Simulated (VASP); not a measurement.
# MnSi4 (P6/mmm) in VASP: further runs, part 2 of 2

VASP 6.6.1. Earlier steps stand in the parts before.

### 3 Single point, PBE, collinear spin, ferromagnetic start

This run uses another cell than the first one, of 17.43 Å³/atom.

The input, INCAR:

```
SYSTEM = MnSi4
PREC = Accurate ; ENCUT = 520
EDIFF = 1E-6 ; ISMEAR = 0
SIGMA = 0.1 ; LREAL = .False.
LASPH = .True. ; NELM = 150
ALGO = Normal ; ISIF = 2
LWAVE = .False. ; LCHARG = .False.
ISPIN = 2 ; MAGMOM = 4 0 0 0 0
LORBIT = 11 ; LMAXMIX = 4
GGA = PE ; NBANDS = 26
```

The input, KPOINTS:

```
Automatic mesh
0
Gamma
  6 6 2
  0 0 0
```

The input, POSCAR:

```
MnSi4
1.0
    3.4618879500      0.0000000000      0.0000000000
   -1.7309439700      2.9980829100      0.0000000000
    0.0000000000      0.0000000000      8.3954815100
Mn Si
1 4
Direct
    0.0000000000      0.0000000000      0.0000000000
    0.0000000000      0.0000000000      0.3860263800
    0.0000000000      0.0000000000      0.6139736200
    0.0000000000      0.0000000000      0.7730827700
    0.0000000000      0.0000000000      0.2269172300
```

Potentials or basis: VASP PAW PBE potentials, release 64 (Mn_pv, Si).

The run is started by

```console
cat potpaw_PBE.64/Mn_pv/POTCAR potpaw_PBE.64/Si/POTCAR > POTCAR
mpirun -np 1 vasp_std > vasp.out
```

OUTCAR:

```text
SYSTEM = MnSi4
   PREC = Accurate
   ENCUT = 520
   EDIFF = 1E-6
   ISMEAR = 0
   LREAL = .False.
   LASPH = .True.
   NELM = 150
   ISIF = 2
   ISPIN = 2
   LORBIT = 11
   GGA = PE

 ion  position               nearest neighbor table
   1  0.000  0.000  0.000-   4 1.91   5 1.91
   2  0.000  0.000  0.386-   5 1.34   3 1.91
   3  0.000  0.000  0.614-   4 1.34   2 1.91
   4  0.000  0.000  0.773-   3 1.34   1 1.91
   5  0.000  0.000  0.227-   2 1.34   1 1.91

 -----------------------------------------------------------------------------
|                                                                             |
|           W    W    AA    RRRRR   N    N  II  N    N   GGGG   !!!           |
|           W    W   A  A   R    R  NN   N  II  NN   N  G    G  !!!           |
|           W    W  A    A  R    R  N N  N  II  N N  N  G       !!!           |
|           W WW W  AAAAAA  RRRRR   N  N N  II  N  N N  G  GGG   !            |
|           WW  WW  A    A  R   R   N   NN  II  N   NN  G    G                |
|           W    W  A    A  R    R  N    N  II  N    N   GGGG   !!!           |
|                                                                             |
|     The distance between some ions is very small. Please check the          |
|     nearest-neighbor list in the OUTCAR file.                               |
|     I HOPE YOU KNOW WHAT YOU ARE DOING!                                     |
|                                                                             |
 -----------------------------------------------------------------------------

  LATTYP: Found a hexagonal cell.
 ALAT       =     3.4618879500
 C/A-ratio  =     2.4251164773

  Lattice vectors:

 A1 = (   3.4618879500,   0.0000000000,   0.0000000000)
 A2 = (  -1.7309439700,   2.9980829100,   0.0000000000)
 A3 = (   0.0000000000,   0.0000000000,   8.3954815100)

Analysis of symmetry for initial positions (statically):
=====================================================================
 Subroutine PRICEL returns:
 Original cell was already a primitive cell.

 Routine SETGRP: Setting up the symmetry group for a
 hexagonal supercell.

 Subroutine GETGRP returns: Found 24 space group operations
 (whereof 24 operations were pure point group operations)
 out of a pool of 24 trial point group operations.

The static configuration has the point symmetry D_6h.

Analysis of symmetry for dynamics (positions and initial velocities):
=====================================================================
 Subroutine PRICEL returns:
 Original cell was already a primitive cell.

 Routine SETGRP: Setting up the symmetry group for a
 hexagonal supercell.

 Subroutine GETGRP returns: Found 24 space group operations
 (whereof 24 operations were pure point group operations)
 out of a pool of 24 trial point group operations.

The dynamic configuration has the point symmetry D_6h.

Analysis of structural, dynamic, and magnetic symmetry:
=====================================================================
 Subroutine PRICEL returns:
 Original cell was already a primitive cell.

 Routine SETGRP: Setting up the symmetry group for a
 hexagonal supercell.

 Subroutine GETGRP returns: Found 24 space group operations
 (whereof 24 operations were pure point group operations)
 out of a pool of 24 trial point group operations.

The overall configuration has the point symmetry D_6h.

 Subroutine INISYM returns: Found 24 space group operations
 (whereof 24 operations are pure point group operations),
 and found     1 'primitive' translations

[... 100 lines left out ...]
   NELECT =      29.0000    total number of electrons
   NUPDOWN=      -1.0000    fix difference up-down
   EMIN   =  10.00;   EMAX   =-10.00  energy-range for DOS
   EFERMI =   0.00;   METHOD = LEGACY
   ISMEAR =     0;   SIGMA  =   0.10  broadening in eV -4-tet -1-fermi 0-gaus
   EFERMI_NEDOS =   21; number of points for ismear=-14 and -15
   IALGO  =     38    algorithm
   IMIX   =      4    mixing-type and parameters
     AMIX     =   0.40;   BMIX     =  1.00
     AMIX_MAG =   1.60;   BMIX_MAG =  1.00
  volume/ion in A,a.u.               =      17.43       117.61
  Fermi-wavevector in a.u.,A,eV,Ry     =   1.134506  2.143905 17.512107  1.287104
  Thomas-Fermi vector in A             =   2.271210
   LORBIT       =     11    0 simple, 1 ext, 2 COOP (PROOUT), +10 PAW based schemes
   GGA     = PE    functional components
   LHFCALC =     F    Hartree Fock is set to
   AEXX    =    0.0000 exact exchange contribution
   IVDW    =     0    specifies the selected vdW correction
   LEPSILON=     F    determine dielectric tensor
   LRPA    =     F    only Hartree local field effects (RPA)
 spin polarized calculation
 Gauss-broadening in eV      SIGMA  =   0.10
  energy-cutoff  :      520.00
  volume of cell :       87.14
 maximum number of plane-waves:      2384
 NGX is ok and might be reduce to    28
   NGX = 13   NGY = 13   NGZ = 31

 number of electron      28.9999993 magnetization       3.0844637

 Free energy of the ion-electron system (eV)
  ---------------------------------------------------
  ext. energy  EPLUGINS =         0.00000000
  ---------------------------------------------------
  free energy    TOTEN  =        17.25191129 eV

  energy without entropy =       17.26496742  energy(sigma->0) =       17.25843936

 E-fermi :   5.7318     XC(G=0):  -9.9462

 val. band max:        5.7189094656   @ k =   0.5000   0.0000   0.5000
 cond. band min:       5.7526397455   @ k =   0.5000   0.0000   0.0000
 fundamental gap:      0.0337302799
 Fermi energy:         5.7318182445

 spin component 1

 k-point     1 :       0.0000    0.0000    0.0000
  band No.  band energies     occupation
      1     -43.1546      1.00000
      2     -43.1546      1.00000
      3     -42.9032      1.00000
      4      -6.2778      1.00000
      5      -4.4286      1.00000
      6      -2.1173      1.00000
[... 395 lines left out ...]
     25      15.2344      0.00000
     26      15.2344      0.00000
 Fermi energy:         5.7318182445

 spin component 2

 k-point     1 :       0.0000    0.0000    0.0000
  band No.  band energies     occupation
      1     -40.8442      1.00000
      2     -39.9248      1.00000
      3     -39.9248      1.00000
      4      -6.2241      1.00000
      5      -4.3577      1.00000
      6      -1.9672      1.00000
[... 395 lines left out ...]
     25      15.4926      0.00000
     26      15.4926      0.00000

------------------------ aborting loop because EDIFF is reached ----------------------------------------

  FORCE on cell =-STRESS in cart. coord.  units (eV):
  Direction    XX          YY          ZZ          XY          YZ          ZX
  --------------------------------------------------------------------------------------
  -------------------------------------------------------------------------------------
  Total       -1.0339193     -1.0339193    240.3341455     -0.0000000      0.0000000      0.0000000
  in kB      -19.0105619    -19.0105619   4418.9979959     -0.0000000      0.0000000      0.0000000
  external PRESSURE =    1460.3256240 kB  Pullay stress =       0.0000000 kB

 VOLUME and BASIS-vectors are now :
 -----------------------------------------------------------------------------
  energy-cutoff  :      520.00
  volume of cell :       87.14
      direct lattice vectors                 reciprocal lattice vectors
     3.461887950  0.000000000  0.000000000     0.288859725  0.166773239  0.000000000
    -1.730943970  2.998082910  0.000000000     0.000000000  0.333546480  0.000000000
     0.000000000  0.000000000  8.395481510     0.000000000  0.000000000  0.119111691

 POSITION                                       TOTAL-FORCE (eV/Angst)
 -----------------------------------------------------------------------------------
      0.00000      0.00000      0.00000         0.000000      0.000000     -0.000000
      0.00000      0.00000      3.24088         0.000000      0.000000     63.179569
      0.00000      0.00000      5.15460         0.000000      0.000000    -63.179569
      0.00000      0.00000      6.49040         0.000000      0.000000     64.105491
      0.00000      0.00000      1.90508        -0.000000     -0.000000    -64.105491
 -----------------------------------------------------------------------------------
    total drift:                               -0.000000     -0.000000     -0.000000

  FREE ENERGIE OF THE ION-ELECTRON SYSTEM (eV)
  ---------------------------------------------------
  free  energy   TOTEN  =        17.2519112914 eV

  energy  without entropy=       17.2649674216  energy(sigma->0) =       17.25843936

 total charge

# of ion       s       p       d       tot
------------------------------------------
    1        0.406   6.292   5.406  12.103
    2        1.018   1.503   0.000   2.521
    3        1.018   1.503   0.000   2.521
    4        1.046   1.395   0.000   2.441
    5        1.046   1.395   0.000   2.441
--------------------------------------------------
tot          4.534  12.088   5.406  22.028

 magnetization (x)

# of ion       s       p       d       tot
------------------------------------------
    1        0.026   0.042   2.704   2.771
    2        0.013   0.036   0.000   0.049
    3        0.013   0.036   0.000   0.049
    4       -0.002  -0.028   0.000  -0.029
    5       -0.002  -0.028   0.000  -0.029
--------------------------------------------------
tot          0.048   0.059   2.704   2.811
```

OSZICAR:

```text
N       E                     dE             d eps       ncg     rms          rms(c)
DAV:   1     0.207563554845E+03    0.20756E+03   -0.14131E+04  1616   0.101E+03
DAV:   2     0.199167212750E+02   -0.18765E+03   -0.17547E+03  1578   0.250E+02
DAV:   3     0.761840156352E+01   -0.12298E+02   -0.11961E+02  1850   0.660E+01
DAV:   4     0.723749516751E+01   -0.38091E+00   -0.37940E+00  1846   0.117E+01
DAV:   5     0.722683354973E+01   -0.10662E-01   -0.10655E-01  1870   0.207E+00    0.263E+01
DAV:   6    -0.151032773478E+02   -0.22330E+02   -0.17541E+02  1740   0.810E+01    0.571E+01
DAV:   7     0.181404954913E+02    0.33244E+02   -0.69951E+01  1746   0.800E+01    0.123E+01
DAV:   8     0.171924808175E+02   -0.94801E+00   -0.98302E+00  1728   0.162E+01    0.736E+00
DAV:   9     0.172391978734E+02    0.46717E-01   -0.14064E+00  1730   0.914E+00    0.350E+00
DAV:  10     0.172558173577E+02    0.16619E-01   -0.31324E-01  1682   0.280E+00    0.135E+00
DAV:  11     0.172557761014E+02   -0.41256E-04   -0.41052E-02  1788   0.103E+00    0.631E-01
DAV:  12     0.172537666461E+02   -0.20095E-02   -0.55564E-03  1750   0.571E-01    0.338E-01
DAV:  13     0.172520554463E+02   -0.17112E-02   -0.26279E-03  1764   0.263E-01    0.214E-01
DAV:  14     0.172519273426E+02   -0.12810E-03   -0.41153E-04  1800   0.122E-01    0.127E-01
DAV:  15     0.172519140296E+02   -0.13313E-04   -0.54871E-05  1806   0.406E-02    0.796E-02
DAV:  16     0.172519113173E+02   -0.27123E-05   -0.15899E-05  1826   0.247E-02    0.344E-02
DAV:  17     0.172519112914E+02   -0.25856E-07   -0.24825E-06  1520   0.834E-03
   1 F= 0.17251911E+02 E0= 0.17258439E+02  d E =-.130561E-01  mag=     3.0843
```

It took 41 s on 1 thread of Intel Xeon 6975P-C (Granite Rapids), shared host; peak memory 0.26 GiB.

What came out:

* Free energy: 17.2519 eV
* Pressure: 146.0 GPa
* Largest force: 64.105 eV/Å
* Net moment: 3.08 μB per cell
* Site moments: Mn +2.77; Si +0.05, -0.03 (equal values listed once) μB
* Valence electrons inside the program's atomic spheres: Mn 12.10; Si 2.52, 2.44 (equal values listed once)

Forces on the atoms (eV/Å):
```
Mn    0.000   0.000   0.000
Si    0.000   0.000  63.180
Si    0.000   0.000 -63.180
Si    0.000   0.000  64.105
Si    0.000   0.000 -64.105
```

Stress tensor (GPa, compression positive):
```
 -1.90   0.00   0.00
  0.00  -1.90   0.00
  0.00   0.00 441.90
```

Caveat: the k points lie up to 0.37 Å⁻¹ apart; atoms lie so close that the PAW spheres overlap strongly, which falsifies energies and pressures; forces of over 1 eV/Å act on the atoms, so gaps and moduli don't describe the material at rest.

### 4 Relaxation of cell and atoms, PBE, collinear spin, ferromagnetic start

This run uses another cell than the first one, of 17.43 Å³/atom.

The input, INCAR:

```
ALGO = Normal
EDIFF = 1E-7
EDIFFG = -0.04
ENCUT = 600
GGA = PE
IBRION = 2
ISIF = 3
ISMEAR = 0
ISPIN = 2
LASPH = True
LCHARG = False
LMAXMIX = 4
LORBIT = 11
LREAL = False
LWAVE = False
MAGMOM = 4 0 0 0 0
NELM = 150
NSW = 90
PREC = Accurate
SIGMA = 0.1
```

The input, KPOINTS:

```
k-points
0
Gamma
  6 6 2
```

POSCAR is that of step 3.

The run is started by

```console
cat potpaw_PBE.64/Mn_pv/POTCAR potpaw_PBE.64/Si/POTCAR > POTCAR
mpirun -np 1 vasp_std > vasp.out
```

Wall time 46 min (1 thread of Intel Xeon 6975P-C (Granite Rapids), shared host); peak memory 0.31 GiB.

Results (log left out):

```yaml
Free_energy: -28.1760 eV
Relaxed_volume: 14.31 Å³/atom
Relaxed_cell: a = 2.556 Å, b = 2.556 Å, c = 12.643 Å, α = 90.00°, β = 90.00°, γ = 120.00°
Space_group_after_relaxing_to_0.1_Å: P6/mmm (No. 191)
Pressure_after_relaxing: 0.2 GPa
Largest_force_after_relaxing: 0.027 eV/Å
Net_moment: 0.00 μB per cell
Valence_electrons_inside_the_program's_atomic_spheres: Mn 11.74; Si 1.61
```

Forces on the atoms (eV/Å):
```
Mn   0.000  0.000  0.000
Si   0.000  0.000  0.017
Si   0.000  0.000 -0.017
Si   0.000  0.000  0.027
Si   0.000  0.000 -0.027
```

Stress tensor (GPa, compression positive):
```
0.09 0.00 0.00
0.00 0.09 0.00
0.00 0.00 0.36
```

Final structure:
```
Mn Si
1.0
     2.55594    0.00000    0.00000
    -1.27797    2.21351    0.00000
     0.00000    0.00000   12.64284
Mn Si
1 4
Direct
  0.00000 0.00000 0.00000
  0.00000 0.00000 0.60105
  0.00000 0.00000 0.39895
  0.00000 0.00000 0.19293
  0.00000 0.00000 0.80707
```

Levels at points of the mesh, in eV from the Fermi level:
Spin up:
| k point | band 10 | band 11 | band 12 | band 13 | band 14 | band 15 | band 16 | band 17 | band 18 | band 19 |
| --- | --- | --- | --- | --- | --- | --- | --- | --- | --- | --- |
| (0.00, 0.00, 0.00) | -4.34 | -2.31 | -0.48 | -0.48 | 0.73 | 0.73 | 1.48 | 3.03 | 8.83 | 9.80 |
| (0.50, 0.00, 0.00) | -4.45 | -3.44 | -2.81 | -1.84 | -1.61 | 0.23 | 1.00 | 1.20 | 1.50 | 1.80 |
| (0.00, 0.00, 0.50) | -3.28 | -1.90 | -0.48 | -0.48 | 0.01 | 0.73 | 0.73 | 5.40 | 5.98 | 12.48 |
| (0.50, 0.00, 0.50) | -4.30 | -4.06 | -2.62 | -1.76 | -0.86 | -0.53 | 0.23 | 1.60 | 1.80 | 2.50 |
Spin down:
```csv
k point,band 10,band 11,band 12,band 13,band 14,band 15,band 16,band 17,band 18,band 19
"(0.00, 0.00, 0.00)",-4.34,-2.31,-0.48,-0.48,0.73,0.73,1.48,3.03,8.83,9.80
"(0.50, 0.00, 0.00)",-4.45,-3.44,-2.81,-1.84,-1.61,0.23,1.00,1.20,1.50,1.80
"(0.00, 0.00, 0.50)",-3.28,-1.90,-0.48,-0.48,0.01,0.73,0.73,5.40,5.98,12.48
"(0.50, 0.00, 0.50)",-4.30,-4.06,-2.62,-1.76,-0.86,-0.53,0.23,1.60,1.80,2.50
```

Caveat: the k points lie up to 0.47 Å⁻¹ apart in the final cell; the volume moved by over 15 % at a fixed basis, so the end points are rough; the highest band isn't always empty, so the run may have too few bands.

Refining the calculation:

The output of one of the VASP runs behind these results (MnSi4, PBE, 6×6×2 mesh) holds a warning:

```
Your highest band is occupied at some k-points! Unless you are
performing a calculation for an insulator or semiconductor, without
unoccupied bands, you have included TOO FEW BANDS!! Please increase
the parameter NBANDS in file INCAR to ensure that the highest band
is unoccupied at all k-points. It is always recommended to include
a few unoccupied bands to accelerate the convergence of
molecular-dynamics runs (even for insulators or semiconductors),
since the presence of unoccupied bands improves wavefunction
prediction and helps to suppress 'band-crossings'.
```

With 20 bands the highest one wasn't always empty. A run without an empty band can't tell whether further states should be occupied, and if they should, its results are off.

So the calculation was run again with this line in the INCAR, and nothing else changed:

```
NBANDS = 28
```

The warning no longer appears.

|  | first run | second run |
| --- | --- | --- |
| energy per atom, σ → 0 (eV) | -5.6317 | -5.6317 |
| relaxed volume per atom (Å³) | 14.31 | 14.32 |
| relaxed length of the first cell vector (Å) | 2.556 | 2.556 |
| relaxed length of the third cell vector (Å) | 12.643 | 12.658 |

Here the values hardly move, which could only be known by checking.

Both runs used VASP 6.6.1, the later one in a build with local bug fixes. The second took 80 min on one core of an Intel Xeon 6975P-C, on a shared host.
